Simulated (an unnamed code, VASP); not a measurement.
# SnTeSe in two plane-wave programs, part 2 of 2

Aim: how closely do two programs agree when they are given the same cell, functional and k mesh? The cell is taken from a series of runs on this material, whose earlier steps may have relaxed, scaled, displaced or heated it; both programs get it as it stands.

VASP 6.6.1 and the unnamed code.

So far: The starting structure; VASP: zone-centre phonons, PBE.

## Step 3: unnamed code: zone-centre phonons, PBE

Level of this step: the unnamed code beside VASP: Kohn-Sham DFT, plane waves, PBE (unnamed code).

The unnamed code runs on its PAW soft_1 files.

The same cell, functional, mesh and smearing now go to the unnamed code, which takes its cutoff from its data sets.

input.yaml

```yaml
crystal:
  lattice:
    - [3.9926122787, 0.0, 0.0]
    - [-1.9963061393, 3.4577036608, 0.0]
    - [0.0, 0.0, 30.0]
  atoms:
    - { symbol: Sn, position: [0.0, 0.0, 0.3352935155] }
    - { symbol: Se, position: [0.3333333333, 0.6666666667, 0.3873331726] }
    - { symbol: Te, position: [0.6666666667, 0.3333333333, 0.2740399784] }
  periodic: [true, true, false]
kpoints:
  mp_grid: { grid: [12, 12, 1] }
hamiltonian:
  xc: pbe
  pseudopotentials: { kind: paw, paw: { folder: soft_1 } }
scf:
  occupations: { method: methfessel_paxton, width: 0.2 }
output:
  eigenvalues: true
phonons:
  method: dfpt
```

Run with:

```console
dft run input.yaml --threads 8 --pin off --max-ram 16384MiB --backend cpu --events-out ev --progress --plain --runs-dir out
```

Numbers of over 12 decimals in the logs are rounded to 6 here.

Log:

```text
Engine: dft, x86_64-unknown-linux-gnu
Pseudopotentials: kind: paw
Pseudopotential: Sn, paw, valence charge 14, recommended cutoff 420 eV (normal), soft_1/Sn.paw
Pseudopotential: Se, paw, valence charge 16, recommended cutoff 420 eV (normal), soft_1/Se.paw
Pseudopotential: Te, paw, valence charge 16, recommended cutoff 420 eV (normal), soft_1/Te.paw
Functional definition: PBE
  parameter kappa = 0.804
  parameter beta = 0.066725
  exchange = pbe_x(kappa = kappa, mu = beta*pi^2/3)
  correlation = pbe_c(beta = beta)
Crystal: 3 atoms, lattice volume = 414.158 Å³
Basis set: ecut = 420 eV, 8177 PW (Γ), exchange–correlation on 54×54×432 points (8 copies of the dense FFT grid, shifted against one another)
Bands: 28, of which v1, the nominal top of the filled ones, is band 23 counted from 1 (22 counted from 0)
Symmetry: 6 space group operations
k-points: 43 of 144 (irreducible under 2 space group operations, time reversal used)
Non-local potential: Sn, projectors of the file, l = 0: 2, l = 1: 2, l = 2: 2, l = 3: 1
Non-local potential: Se, projectors of the file, l = 0: 2, l = 1: 2, l = 2: 3, l = 3: 1
Non-local potential: Te, projectors of the file, l = 0: 2, l = 1: 2, l = 2: 2, l = 3: 1
PAW form: soft (Blöchl's): semilocal exchange-correlation on the pseudo side does not see the compensation charge
PAW one-centre angular grid: Sn, 590 points (default); XC on 64 Gauss nodes
PAW one-centre angular grid: Se, 590 points (default); XC on 64 Gauss nodes
PAW one-centre angular grid: Te, 590 points (default); XC on 64 Gauss nodes
Initial density: superposition of atomic densities (neutral atoms: chi_scale 0, normalization atom)
Initial wavefunctions: pseudopotential atomic-orbital guess
Functional: x = pbe(κ = 0.804, μ = 0.219515), c = pbe(β = 0.066725)
iter 1 solved again at ethr=1.88e-3 eV; its pass at ethr=3.10e-3 eV (dr2=8.65e-1 eV) is discarded
SCF iter   1: F=—  HF=-18474.145228 eV  |F-HF|=—  |Δ(HF+E_count)|=         —  Δρ=1.10e-2  dr2=8.78e-1  ethr=1.88e-3  ⟨swp⟩=1.1  Hψ=9569  notcnv=0
preconditioner: auto → LDOS  [metal: Δε(μ)=0.102 eV  Ē_g=8.986 eV  σ=0.200 eV  W_gap=0.38  n_scr=48 (ndim 8)  ℏωp=7.3 eV  f_vac=0.753  D(μ)=1.04/eV (n_scr^D=6)  β→1.0]
SCF iter   2: F=—  HF=-18474.057016 eV  |F-HF|=—  |Δ(HF+E_count)|=   8.82e-2  S|Δr|=    0.00e0  Δρ=6.38e-3  dr2=7.44e-1  ethr=1.88e-3  ⟨swp⟩=4.0  Hψ=3107  notcnv=0  defer=9
SCF iter   3: F=—  HF=-18473.959914 eV  |F-HF|=—  |Δ(HF+E_count)|=   9.71e-2  S|Δr|=    0.00e0  Δρ=1.31e-3  dr2=2.56e-2  ethr=1.62e-3  ⟨swp⟩=2.7  Hψ=2107  notcnv=0  defer=9
SCF iter   4: F=—  HF=-18473.957145 eV  |F-HF|=—  |Δ(HF+E_count)|=   2.77e-3  S|Δr|=    0.00e0  Δρ=4.70e-4  dr2=2.87e-3  ethr=5.57e-5  ⟨swp⟩=3.4  Hψ=2458  notcnv=0  defer=9
SCF iter   5: F=—  HF=-18473.956744 eV  |F-HF|=—  |Δ(HF+E_count)|=   4.01e-4  S|Δr|=    0.00e0  Δρ=1.15e-4  dr2=1.42e-4  ethr=6.23e-6  ⟨swp⟩=3.1  Hψ=1966  notcnv=0  defer=9
SCF iter   6: F=—  HF=-18473.956779 eV  |F-HF|=—  |Δ(HF+E_count)|=   3.45e-5  S|Δr|=    0.00e0  Δρ=3.43e-5  dr2=8.73e-6  ethr=3.09e-7  ⟨swp⟩=2.7  Hψ=2414  notcnv=0  defer=9
SCF iter   7: F=—  HF=-18473.956781 eV  |F-HF|=—  |Δ(HF+E_count)|=   2.21e-6  S|Δr|=    0.00e0  Δρ=1.04e-5  dr2=4.91e-7  ethr=1.90e-8  ⟨swp⟩=3.9  Hψ=2636  notcnv=0  defer=9
SCF iter   8: F=—  HF=-18473.956830 eV  |F-HF|=—  |Δ(HF+E_count)|=   4.93e-5  S|Δr|=    0.00e0  Δρ=2.47e-6  dr2=3.17e-8  ethr=1.07e-9  ⟨swp⟩=3.9  Hψ=2370  notcnv=0  defer=9
SCF iter   9: F=—  HF=-18473.956830 eV  |F-HF|=—  |Δ(HF+E_count)|=   5.48e-8  S|Δr|=    0.00e0  Δρ=8.12e-7  dr2=2.46e-9  ethr=6.89e-11  ⟨swp⟩=2.9  Hψ=2403  notcnv=0  defer=9
SCF iter  10: F=—  HF=-18473.956830 eV  |F-HF|=—  |Δ(HF+E_count)|=   3.21e-8  S|Δr|=    0.00e0  Δρ=2.40e-7  dr2=1.48e-10  ethr=5.36e-12  ⟨swp⟩=3.1  Hψ=2492  notcnv=0  defer=9
SCF iter  11: F=—  HF=-18473.956830 eV  |F-HF|=—  |Δ(HF+E_count)|=   6.75e-9  S|Δr|=    0.00e0  Δρ=4.71e-8  dr2=1.30e-11  ethr=1.00e-12  ⟨swp⟩=2.8  Hψ=1942  notcnv=0  defer=9
SCF iter  12: F=-18473.956830 eV  HF=-18473.956830 eV  |F-HF|=1.09e-11  |Δ(HF+E_count)|=  5.31e-10  S|Δr|=    0.00e0  Δρ=1.10e-8  dr2=7.59e-13  ethr=1.00e-12  ⟨swp⟩=15.2  Hψ=7899  notcnv=0
SCF 1 converged in 12 iterations: F = -18473.956830 eV  dr2 = 7.59e-13
  greatest PAW one-centre occupation: 1.000 electrons in one spin orbital (limit 2), on the Se atom at site 1 (counted from 0), in its partial waves of l = 2
DFPT response loops at Γ: preconditioner auto → none (partly filled bands, converged f_vac=0.758); β = 0.50; Broyden in place of MSR1
SCF converged after 12 iterations
Stability not checked: this state was not tested for a lower state beside it, because cold or Methfessel-Paxton smearing, or corrected tetrahedra, fill the levels in a way that the test cannot read (fill_not_monotonic; see scf.lower_state_search)
Free energy (F): -18473.956830 eV
Harris-Foulkes:  -18473.956830 eV  (|F-HF|=1.09e-11)
Internal energy: -18473.955526 eV  (E = F + TS)
E sigma→0 (E₀):  -18473.956504 eV
Entropy (-TS):   -0.001305 eV (-0.435 meV/atom)
Fermi energy:    -5.224616 eV
--- Per-component energies (eV) ---
  E_band       = -1374.598721
  E_kinetic    = 449.234633
  E_local      = -85494.183335  (includes V_loc(G=0)·N_el)
  E_nonlocal   = -143.383033
  E_hartree    = 42497.141864
  E_xc         = -331.670534
  E_vxc        = -270.257261  (∫ρ·V_xc dr)
  E_paw        = -11172.432202  (= ΣΔE_a)
  E_vpaw       = -910.293509  (= ΣTr[D̂ρ^β])
  E_aug_tail   = 0.000017  (compensation charges beyond the density's cutoff)
  E_ewald      = 35721.337064
  E_smearing   = -0.001305  (= −TS)
  E_closure    = 0.000000  (closes the sum)
  Σ components = -18473.956830   (vs F -18473.956830, Δ=0.00e0)
--- Band table (eV; the first three rows and the last of 43) ---
  k-point 0: bands = [... 19 lower, -6.4044, -6.4044, -5.1586, -5.1586, -4.5778, -2.5187, -1.6573, -1.6573, ... 1 higher]
  k-point 1: bands = [... 19 lower, -6.8320, -6.5373, -5.6974, -5.2010, -4.1836, -2.2080, -1.6779 (-1.6779°), -1.5073, ... 1 higher]
  k-point 2: bands = [... 19 lower, -6.8519, -6.8461, -6.5043, -5.3257, -3.9236, -2.2390, -1.1617 (-1.1617°), -1.0167, ... 1 higher]
  k-point 42: bands = [... 19 lower, -8.8066, -8.0078, -6.8850, -6.1697, -4.2789, -1.5584, -0.7184, -0.2318, ... 1 higher]
  ° read free of the cell's end (the report's vacuum.weakly_bound_levels)
--- Phonons (Γ-DFPT): 6 representative perturbations + reference, on 43 of 144 k-points (Σ response iterations 23) ---
  k mesh reduced under 2 symmetry operations, with k and −k counted as one. Each operation leaves every solved perturbation unchanged. A smaller set is not used because it would not reduce the number of displacements times k-points to solve
  ASR residual: 1.181e-4 → 0.000e0 eV/Å²; symmetrization residual: 2.840e-5 eV/Å²
  ASR residual per site (eV/Å²): 1.18e-4 4.63e-5 3.72e-5
  Γ frequencies (cm⁻¹): 0.00 0.00 0.00 77.27 77.27 115.26 115.26 130.45 207.46
  non-analytic LO–TO correction: not included (Born effective charges unavailable; polar crystals: no LO–TO splitting at Γ)
```

It took 40 s on 8 threads of AMD EPYC 7B13 (Zen 3), shared host; peak memory 2.3 GiB.

Reading the cycles: dr2 is the Hartree energy of the density residual (eV), the measure of convergence; HF is the Harris–Foulkes estimate of the energy, which meets the free energy F at convergence.

## Step 4: Differences

Known differences besides the potentials themselves: the unnamed code cuts the interaction across the vacuum, VASP repeats the sheet with a dipole correction (LDIPOL); the data sets hold 46 valence electrons in the unnamed code (on its PAW soft_1 files) and 26 in VASP; the cutoff is 420 eV in the unnamed code and 500 eV in VASP. Total energies have different zeros and are not compared.

Compared:

```tsv
quantity	unnamed code	VASP	difference
frequency 1 of the sorted lists (cm⁻¹)	0.0	-42.9	+42.9
```

That frequency is where the two lists differ most. Here are all the zone-centre modes by rising frequency (cm⁻¹; imaginary ones negative). Three are rigid translations and should lie at zero:

```tsv
program	modes
unnamed code	0.0, 0.0, 0.0, 77.3, 77.3, 115.3, 115.3, 130.4, 207.5
VASP	-42.9, -0.5, -0.5, 77.4, 77.4, 115.1, 115.1, 126.6, 202.7
```

Not compared: the zone-centre modes one by one (VASP has an acoustic mode far from zero). Where the cell holds vacuum, a pressure given here is an average over it and none of the material.

## Step 5: Outcome

| Item | Value |
| --- | --- |
| difference in frequency 1 of the sorted lists (zone-centre phonons, PBE) | 43 cm⁻¹ |

What this shows: The difference in frequency 1 of the sorted lists is 43 cm⁻¹ (zone-centre phonons, PBE). The data sets hold unlike numbers of valence electrons (46 in the unnamed code and 26 in VASP), so part of the differences may come from the potentials. What causes the difference of the zone-centre phonons, PBE pair stays open here. How closely two codes agree says nothing of how well the functional describes the real material.

## Correction: the dipole correction in a response run

The run discussed here is from an earlier part, so its input isn't shown above.

The input of VASP's phonon run of SnTeSe at PBE combines linear response (IBRION = 8) with the dipole correction (LDIPOL). VASP doesn't warn of that, but in this version the combination can spoil the modes that move atoms along the normal. The modes show it: a free slab can be moved in any direction at no cost, so three of them must be zero, yet only two lie within 10 cm⁻¹ of zero.

The rerun leaves the dipole correction out. Changes to INCAR:

```diff
-LDIPOL = .TRUE.
-IDIPOL = 3
-DIPOL = 0.5 0.5 0.332
-LVHAR = .TRUE.
-KPAR = 2
+KPAR = 8
```

KPAR shares the k points among the ranks. The runs side by side:

| run | LDIPOL |
| --- | --- |
| first run | on |
| rerun | off |
| finite displacements | on |

The modes in cm⁻¹, with imaginary ones negative and each column sorted, so that a row need not be the same vibration throughout:

| no. | first run | rerun | finite displacements | unnamed code, unchanged |
| --- | --- | --- | --- | --- |
| 1 | -42.9 | -0.5 | -0.3 | 0.0 |
| 2 | -0.5 | -0.5 | -0.3 | 0.0 |
| 3 | -0.5 | -0.1 | 0.0 | 0.0 |
| 4 | 77.4 | 77.4 | 77.3 | 77.3 |
| 5 | 77.4 | 77.4 | 77.3 | 77.3 |
| 6 | 115.1 | 115.0 | 115.1 | 115.3 |
| 7 | 115.1 | 115.0 | 115.1 | 115.3 |
| 8 | 126.6 | 130.9 | 130.9 | 130.4 |
| 9 | 202.7 | 208.0 | 208.1 | 207.5 |

Finite displacements (IBRION = 6) are an independent check, and do work with the dipole correction. Row by row, the rerun and that check differ by at most 0.2 cm⁻¹. The first run was on 2 MPI ranks of Intel Xeon Platinum 8488C (Sapphire Rapids), shared host. The new runs used another build of VASP 6.6.1, on 8 MPI ranks of AMD EPYC (Zen 4) in a virtual machine, shared host.

Row by row, the first run and the rerun differ most at no. 1 (-42.9 against -0.5 cm⁻¹) and no. 9 (202.7 against 208.0 cm⁻¹). Row by row, the rerun and the unnamed code differ by at most 0.6 cm⁻¹. The new values replace the first ones. The other numbers above are still those of the first settings.

[Lines on the potential files, build, host, timing and source positions are cut from VASP's logs without a mark.]

[Logs are printed without paths, hosts, clocks, repeated set-up lines and the standing remarks that a program may print on its own settings, such as how far it seeks lower states.]

[Hosts, paths, dates, database ids (printed as entryN), source tags and the programs' standing remarks are cut or masked in the printed files.]

[VASP runs that did not converge can be left out without a line of their own.]
